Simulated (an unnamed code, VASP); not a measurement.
# InP: VASP beside the unnamed code

Aim: how closely do two programs agree when they are given the same cell, functional and k mesh? The cell is taken from a series of runs on this material, whose earlier steps may have relaxed, scaled, displaced or heated it; both programs get it as it stands.

Main program and level: unnamed code; plane waves, with VASP 6.6.1 beside it; G0W0 gap at PBE0 form with 60 % exact exchange.

**1. Starting point**

The structure is cubic, space group F-43m (No. 216). The conventional cell has a = 5.869 Å, b = 5.869 Å, c = 5.869 Å, α = 90.00°, β = 90.00°, γ = 90.00°. Nearest to In lie 4 P at 2.54 Å. P has 4 In at 2.54 Å nearest. Farther neighbours are not listed.

**2. VASP: G0W0 gap, PBE0 form with 60 % exact exchange**

Quasiparticle shifts depend on high empty states and on the cores, so they are the hardest test of two PAW sets.

Lines of VASP's logs that name or quote its potential files are left out.

The run reads the wave functions of an earlier VASP run, which isn't shown here.

INCAR

```
SYSTEM = InP
PREC = Accurate
ENCUT = 300
ISMEAR = 0
SIGMA = 0.01
LREAL = .FALSE.
LHFCALC = .TRUE.
AEXX = 0.25
GGA = PE
LASPH = .TRUE.
NBANDS = 224
PRECFOCK = Fast
ALGO = EVGW0
NELMGW = 1
ENCUTGW = 150
NOMEGA = 64
NBANDSGW = 24
LWAVE = .FALSE.
LCHARG = .FALSE.
```

POSCAR

```
InP
1.0
    0.0000000000      2.9343500000      2.9343500000
    2.9343500000      0.0000000000      2.9343500000
    2.9343500000      2.9343500000      0.0000000000
In P
1 1
Direct
    0.0000000000      0.0000000000      0.0000000000
    0.2500000000      0.2500000000      0.2500000000
```

KPOINTS

```
Automatic mesh
0
Gamma
6 6 6
0 0 0
```

The projector-augmented-wave data sets are In_d_GW and P_GW (PBE family, release 64).

Command:

```
> mpirun -np 8 vasp_std
```

Numbers of over 12 decimals in the logs are rounded to 6 here.

Output:

```text
[banner, memory and clock lines left out]
running    8 mpi-ranks, on    1 nodes
 distrk:  each k-point on    8 cores,    1 groups
 distr:  one band on    1 cores,    8 groups

 POSCAR found type information on POSCAR InP
 POSCAR found :  2 types and       2 ions
|                                                                             |
|           W    W    AA    RRRRR   N    N  II  N    N   GGGG   !!!           |
|           W    W   A  A   R    R  NN   N  II  NN   N  G    G  !!!           |
|           W    W  A    A  R    R  N N  N  II  N N  N  G       !!!           |
|           W WW W  AAAAAA  RRRRR   N  N N  II  N  N N  G  GGG   !            |
|           WW  WW  A    A  R   R   N   NN  II  N   NN  G    G                |
|           W    W  A    A  R    R  N    N  II  N    N   GGGG   !!!           |
|                                                                             |
|     For optimal performance we recommend to set                             |
|       NCORE = 2 up to number-of-cores-per-socket                            |
|     NCORE specifies how many cores store one orbital (NPAR=cpu/NCORE).      |
|     This setting can greatly improve the performance of VASP for DFT.       |
|     The default, NCORE=1 might be grossly inefficient on modern             |
|     multi-core architectures or massively parallel machines. Do your [...]  |
|     Unfortunately you need to use the default for GW and RPA                |
|     calculations (for HF NCORE is supported but not extensively tested      |
|     yet).                                                                   |
|                                                                             |

|                                                                             |
|           W    W    AA    RRRRR   N    N  II  N    N   GGGG   !!!           |
|           W    W   A  A   R    R  NN   N  II  NN   N  G    G  !!!           |
|           W    W  A    A  R    R  N N  N  II  N N  N  G       !!!           |
|           W WW W  AAAAAA  RRRRR   N  N N  II  N  N N  G  GGG   !            |
|           WW  WW  A    A  R   R   N   NN  II  N   NN  G    G                |
|           W    W  A    A  R    R  N    N  II  N    N   GGGG   !!!           |
|                                                                             |
|     The default for ENCUTGWSOFT is different in this version of VASP.       |
|     please manually set ENCUTGWSOFT =150 in the INCAR file.                 |
|                                                                             |

 LDA part: xc-table for (Slater+PW92), standard interpolation
 found WAVECAR, reading the header
 POSCAR, INCAR and KPOINTS ok, starting setup
 FFT: planning ... GRIDC
 FFT: planning ... GRID_SOFT
 FFT: planning ... GRID
 reading WAVECAR
 the WAVECAR file was read successfully
 initial charge from wavefunction

 The Fermi energy was updated, please check that it is located mid-gap
 values below the HOMO (VB) or above the LUMO (CB) will cause erroneous energies
 E-fermi :   4.1628

 calculate exact exchange contribution
 the WAVEDER file was read successfully
energies w=
    0.000    0.000    0.430    0.000    0.858    0.000    1.285    0.000
    1.709    0.000    2.129    0.000    2.545    0.000    2.956    0.000
    3.362    0.000    3.762    0.000    4.157    0.000    4.546    0.000
    4.930    0.000    5.309    0.000    5.684    0.000    6.053    0.000
    6.419    0.000    6.782    0.000    7.142    0.000    7.500    0.000
    7.856    0.000    8.213    0.000    8.569    0.000    8.926    0.000
    9.286    0.000    9.648    0.000   10.015    0.000   10.386    0.000
   10.764    0.000   11.148    0.000   11.542    0.000   11.946    0.000
   12.362    0.000   12.791    0.000   13.236    0.000   13.699    0.000
   14.182    0.000   14.689    0.000   15.222    0.000   15.786    0.000
   16.384    0.000   17.022    0.000   17.706    0.000   18.442    0.000
   19.240    0.000   20.110    0.000   21.062    0.000   22.114    0.000
   23.283    0.000   24.592    0.000   26.071    0.000   27.758    0.000
   29.702    0.000   31.970    0.000   34.651    0.000   37.872    0.000
   41.814    0.000   46.748    0.000   53.100    0.000   61.574    0.000
   73.430    0.000   91.168    0.000  120.542    0.000  178.418    0.000
 responsefunction array rank=     224
 LDA part: xc-table for (Slater+PW92), standard interpolation

 allocating   8 responsefunctions rank=   224
 shmem allocating  64 responsefunctions rank=   224
 response function shared by NCSHMEM nodes    1
 Doing            8  frequencies on each core in blocks of           64
NQ=   1    0.0000    0.0000    0.0000,
|.........|.........|.........|.........|.........|.........|.........|.........
 performed       1007000 updates of chi_q(r,r)
 total number of BLAS operations        264.17 Gflops
NQ=   2    0.1667    0.0000    0.0000,
|.........|.........|.........|.........|.........|.........|.........|.........
 performed       2746000 updates of chi_q(r,r)
 total number of BLAS operations        848.85 Gflops
NQ=   3    0.3333    0.0000    0.0000,
|.........|.........|.........|.........|.........|.........|.........|.........
 performed       4485000 updates of chi_q(r,r)
 total number of BLAS operations       1433.53 Gflops
NQ=   4    0.5000    0.0000    0.0000,
|.........|.........|.........|.........|.........|.........|.........|.........
 performed       5966000 updates of chi_q(r,r)
 total number of BLAS operations       1956.05 Gflops
NQ=   5    0.1667    0.1667    0.0000,
|.........|.........|.........|.........|.........|.........|.........|.........
 performed       7705000 updates of chi_q(r,r)
 total number of BLAS operations       2523.74 Gflops
NQ=   6    0.3333    0.1667    0.0000,
|.........|.........|.........|.........|.........|.........|.........|.........
 performed      10368000 updates of chi_q(r,r)
 total number of BLAS operations       3499.66 Gflops
NQ=   7    0.5000    0.1667    0.0000,
|.........|.........|.........|.........|.........|.........|.........|.........
 performed      13031000 updates of chi_q(r,r)
 total number of BLAS operations       4503.13 Gflops
NQ=   8   -0.3333    0.1667    0.0000,
|.........|.........|.........|.........|.........|.........|.........|.........
 performed      15694000 updates of chi_q(r,r)
 total number of BLAS operations       5451.87 Gflops
NQ=   9   -0.1667    0.1667    0.0000,
|.........|.........|.........|.........|.........|.........|.........|.........
 performed      18013000 updates of chi_q(r,r)
 total number of BLAS operations       6254.75 Gflops
NQ=  10    0.3333    0.3333    0.0000,
|.........|.........|.........|.........|.........|.........|.........|.........
 performed      19752000 updates of chi_q(r,r)
 total number of BLAS operations       6915.93 Gflops
NQ=  11    0.5000    0.3333    0.0000,
|.........|.........|.........|.........|.........|.........|.........|.........
 performed      22415000 updates of chi_q(r,r)
 total number of BLAS operations       7846.78 Gflops
NQ=  12   -0.3333    0.3333    0.0000,
|.........|.........|.........|.........|.........|.........|.........|.........
 performed      24734000 updates of chi_q(r,r)
 total number of BLAS operations       8744.97 Gflops
NQ=  13    0.5000    0.5000    0.0000,
|.........|.........|.........|.........|.........|.........|.........|.........
 performed      26064000 updates of chi_q(r,r)
 total number of BLAS operations       9269.55 Gflops
NQ=  14    0.5000    0.3333    0.1667,
|.........|.........|.........|.........|.........|.........|.........|.........
 performed      29050000 updates of chi_q(r,r)
 total number of BLAS operations      10323.12 Gflops
NQ=  15   -0.3333    0.3333    0.1667,
|.........|.........|.........|.........|.........|.........|.........|.........
 performed      31864000 updates of chi_q(r,r)
 total number of BLAS operations      11335.01 Gflops
NQ=  16   -0.3333    0.5000    0.1667,
|.........|.........|.........|.........|.........|.........|.........|.........
 performed      34194000 updates of chi_q(r,r)
 total number of BLAS operations      12141.60 Gflops
 resolving degeneracies of screened two electron integrals

 calculate QP shifts <psi_nk| G(iteration)W_0 |psi_nk>: iteration 1
 entering main loop
```

From OUTCAR (step 2):

```text
ion  position               nearest neighbor table
   1  0.000  0.000  0.000-   2 2.54   2 2.54   2 2.54   2 2.54
   2  0.250  0.250  0.250-   1 2.54   1 2.54   1 2.54   1 2.54

  LATTYP: Found a face centered cubic cell.
 ALAT       =     5.8687000000

 Subroutine GETGRP returns: Found 24 space group operations
 (whereof 24 operations were pure point group operations)

The static configuration has the point symmetry T_d .

 Found     16 irreducible k-points:

   k-points           NKPTS =     16   k-points in BZ     NKDIM =    216   number of bands    NBANDS=    224

   dimension x,y,z NGX =    24 NGY =   24 NGZ =   24
   dimension x,y,z NGXF=    48 NGYF=   48 NGZF=   48

   ENCUT  =  300.0 eV  22.05 Ry    4.70 a.u.   5.86  5.86  5.86*2*pi/ulx,y,z

   NELECT =      18.0000    total number of electrons

  energy-cutoff  :      300.00
  volume of cell :       50.53
      direct lattice vectors                 reciprocal lattice vectors
     0.000000000  2.934350000  2.934350000    -0.170395488  0.170395488  0.170395488
     2.934350000  0.000000000  2.934350000     0.170395488 -0.170395488  0.170395488
     2.934350000  2.934350000  0.000000000     0.170395488  0.170395488 -0.170395488

 k-points in reciprocal lattice and weights: Automatic mesh
   0.00000000  0.00000000  0.00000000       0.005
   0.16666667  0.00000000  0.00000000       0.037
   0.33333333  0.00000000  0.00000000       0.037
   0.50000000  0.00000000  0.00000000       0.019
   0.16666667  0.16666667  0.00000000       0.028
   0.33333333  0.16666667  0.00000000       0.111
   0.50000000  0.16666667  0.00000000       0.111
  -0.33333333  0.16666667  0.00000000       0.111
  -0.16666667  0.16666667  0.00000000       0.056
[...]
-0.33333333  0.33333333  0.16666667       0.111
  -0.33333333  0.50000000  0.16666667       0.056

 E-fermi :   4.1628

 QP shifts <psi_nk| G(iteration)W_0 |psi_nk>: iteration 1
 for sc-GW calculations column KS-energies equals QP-energies in previous step
 and V_xc(KS)=  KS-energies - (<T + V_ion + V_H > + <T+V_H+V_ion>^1  + <V_x>^1)
 k-point   1 :       0.0000    0.0000    0.0000
  band No.  KS-energies  QP-energies   sigma(KS)   V_xc(KS)     V^pw_x(r,r')   Z            occupation Imag(sigma)
    ...
      6      -9.6916      -9.0278     -12.3935     -13.3718     -18.2483       0.6785       2.0000       0.7520
      7       3.1170       3.0792     -13.0268     -12.9792     -13.9451       0.7933       2.0000       0.0342
      8       3.1170       3.0792     -13.0268     -12.9792     -13.9451       0.7933       2.0000       0.0342
      9       3.1170       3.0792     -13.0268     -12.9792     -13.9451       0.7933       2.0000       0.0342
     10       5.2087       4.8989     -10.4728     -10.0892      -6.7868       0.8074       0.0000      -0.0145
     11       8.7272       8.4104      -9.5471      -9.1519      -5.4308       0.8017       0.0000      -0.0274
     12       8.7272       8.4104      -9.5471      -9.1519      -5.4308       0.8017       0.0000      -0.0274
     13       8.7272       8.4104      -9.5471      -9.1519      -5.4308       0.8017       0.0000      -0.0274
    ...

 k-point   2 :       0.1667    0.0000    0.0000
  band No.  KS-energies  QP-energies   sigma(KS)   V_xc(KS)     V^pw_x(r,r')   Z            occupation Imag(sigma)
    ...
      6      -9.3527      -8.6975     -12.5267     -13.4779     -18.2733       0.6888       2.0000       0.7338
      7       0.8070       0.8049     -12.3993     -12.3966     -13.7525       0.7777       2.0000       0.0462
      8       2.7862       2.7474     -12.8660     -12.8169     -13.8611       0.7916       2.0000       0.0343
      9       2.7862       2.7474     -12.8660     -12.8169     -13.8611       0.7916       2.0000       0.0343
     10       6.3272       6.0143     -10.3601      -9.9706      -6.5738       0.8031       0.0000      -0.0183
     11       9.1390       8.7734      -9.7617      -9.3005      -5.5230       0.7925       0.0000      -0.0348
     12       9.2052       8.8804      -9.6522      -9.2438      -5.4102       0.7953       0.0000      -0.0304
     13       9.2052       8.8804      -9.6522      -9.2438      -5.4102       0.7953       0.0000      -0.0304
    ...

 k-point   3 :       0.3333    0.0000    0.0000
  band No.  KS-energies  QP-energies   sigma(KS)   V_xc(KS)     V^pw_x(r,r')   Z            occupation Imag(sigma)
    ...
      6      -8.4763      -7.8490     -12.8866     -13.7800     -18.3672       0.7021       2.0000       0.6651
      7      -1.9030      -1.7990     -11.9762     -12.1161     -14.4132       0.7432       2.0000       0.0888
      8       2.2597       2.2225     -12.6940     -12.6468     -13.8484       0.7881       2.0000       0.0348
      9       2.2597       2.2225     -12.6940     -12.6468     -13.8484       0.7881       2.0000       0.0348
     10       6.1860       5.8752      -9.9662      -9.5814      -6.1701       0.8077       0.0000      -0.0170
     11       9.5544       9.2131      -9.4061      -8.9755      -5.1047       0.7925       0.0000      -0.0359
     12       9.5544       9.2131      -9.4061      -8.9755      -5.1047       0.7925       0.0000      -0.0359
     13      11.0570      10.5678      -9.4416      -8.8026      -4.5868       0.7655       0.0000      -0.0730
    ...

 k-point   4 :       0.5000    0.0000    0.0000
  band No.  KS-energies  QP-energies   sigma(KS)   V_xc(KS)     V^pw_x(r,r')   Z            occupation Imag(sigma)
    ...
      6      -7.8252      -7.2140     -13.2602     -14.1215     -18.5665       0.7096       2.0000       0.6074
      7      -3.2065      -3.0361     -11.5543     -11.7885     -14.4849       0.7275       2.0000       0.1439
      8       2.0410       2.0047     -12.6407     -12.5945     -13.8657       0.7859       2.0000       0.0350
      9       2.0410       2.0047     -12.6407     -12.5945     -13.8657       0.7859       2.0000       0.0350
     10       6.0184       5.7091      -9.9529      -9.5703      -6.1942       0.8086       0.0000      -0.0160
     11       9.4744       9.1289      -9.2163      -8.7813      -4.9648       0.7945       0.0000      -0.0364
     12       9.4744       9.1289      -9.2163      -8.7813      -4.9648       0.7945       0.0000      -0.0364
     13      11.8364      11.2376      -8.1216      -7.3399      -3.2145       0.7662       0.0000      -0.0933
    ...

[... 4 further parts left out ...]
```

**Correction: the share of exact exchange, and the frequency grid**

The two programs did not start from the same functional. The comparison was meant to have 60 % exact exchange, as the headings say and as the unnamed code was given, but the INCAR of VASP's run of step 2 has AEXX = 0.25. That is a valid input, so VASP had no reason to object, and the first comparison says nothing about the programs. The ground state, the empty bands and the GW step all have to be run again with the right share.

The frequency grid is coarse too. The input set NOMEGA = 64 and nothing else about the grid, which reaches 178 eV with a spacing of 0.37 eV near 10 eV. A coarse grid also brings a wide broadening, because the default CSHIFT goes as OMEGAMAX/NOMEGA, and that shifts the quasiparticle levels.

The cure is more frequencies, with the end of the grid's dense part (OMEGAMAX) set by hand. CSHIFT is fixed as well, or the broadening would change with every grid. After a fresh ground state and empty bands, the GW step runs with these changes:

```diff
-AEXX = 0.25
+AEXX = 0.6
-NOMEGA = 64
+NOMEGA = 384
+MAXMEM = 1400
+OMEGAMAX = 30
+CSHIFT = 0.2
```

MAXMEM only caps each rank's memory. Started by `mpirun -np 16 vasp_std`, it gives these band edges in OUTCAR:

```text
 k-point   1 :       0.0000    0.0000    0.0000
  band No.  KS-energies  QP-energies   sigma(KS)   V_xc(KS)     V^pw_x(r,r')   Z            occupation Imag(sigma)
    ...
      9       1.9386       2.7807     -13.1371     -14.1451     -14.0894       0.8355       2.0000      -0.0060
     10       6.2589       5.3362      -9.8730      -8.7851      -6.2676       0.8481       0.0000      -0.0466
```

All runs of the test:

| run | NOMEGA | OMEGAMAX (eV) | CSHIFT (eV) | spacing near 10 eV (eV) | gap (eV) |
| --- | --- | --- | --- | --- | --- |
| first run | 64 | default | default | 0.37 | 1.820 |
| with AEXX mended | 64 | default | default | 0.41 | 2.557 |
| test | 192 | 30 | 0.4 | 0.29 | 2.565 |
| test | 192 | 30 | 0.2 | 0.29 | 2.555 |
| rerun | 384 | 30 | 0.2 | 0.15 | 2.555 |

Doubling the grid from 192 to 384 points moves the gap by 1 meV. Halving the broadening from 0.4 to 0.2 eV moves it by 10 meV. So the frequency integration is now good to about 0.02 eV. Differences are taken before rounding. The first run was on 8 MPI ranks of Intel Xeon 6975P-C (Granite Rapids), shared host. The new runs used another build of VASP 6.6.1, on 16 MPI ranks of AMD EPYC (Zen 3) in a virtual machine, shared host.

The quasiparticle gap on this mesh is 2.56 eV, not 1.82 eV: the first set-up put it 0.74 eV (29 %) too low. The reruns keep the bands, response cutoff and k mesh of the first, so they say nothing about convergence in those.

(Continued in part 2 of 2.)

[Lines on the potential files, build, host, timing and source positions are cut from VASP's logs without a mark.]

[Logs are printed without paths, hosts, clocks, repeated set-up lines and the standing remarks that a program may print on its own settings, such as how far it seeks lower states.]

[Hosts, paths, dates, database ids (printed as entryN), source tags and the programs' standing remarks are cut or masked in the printed files.]
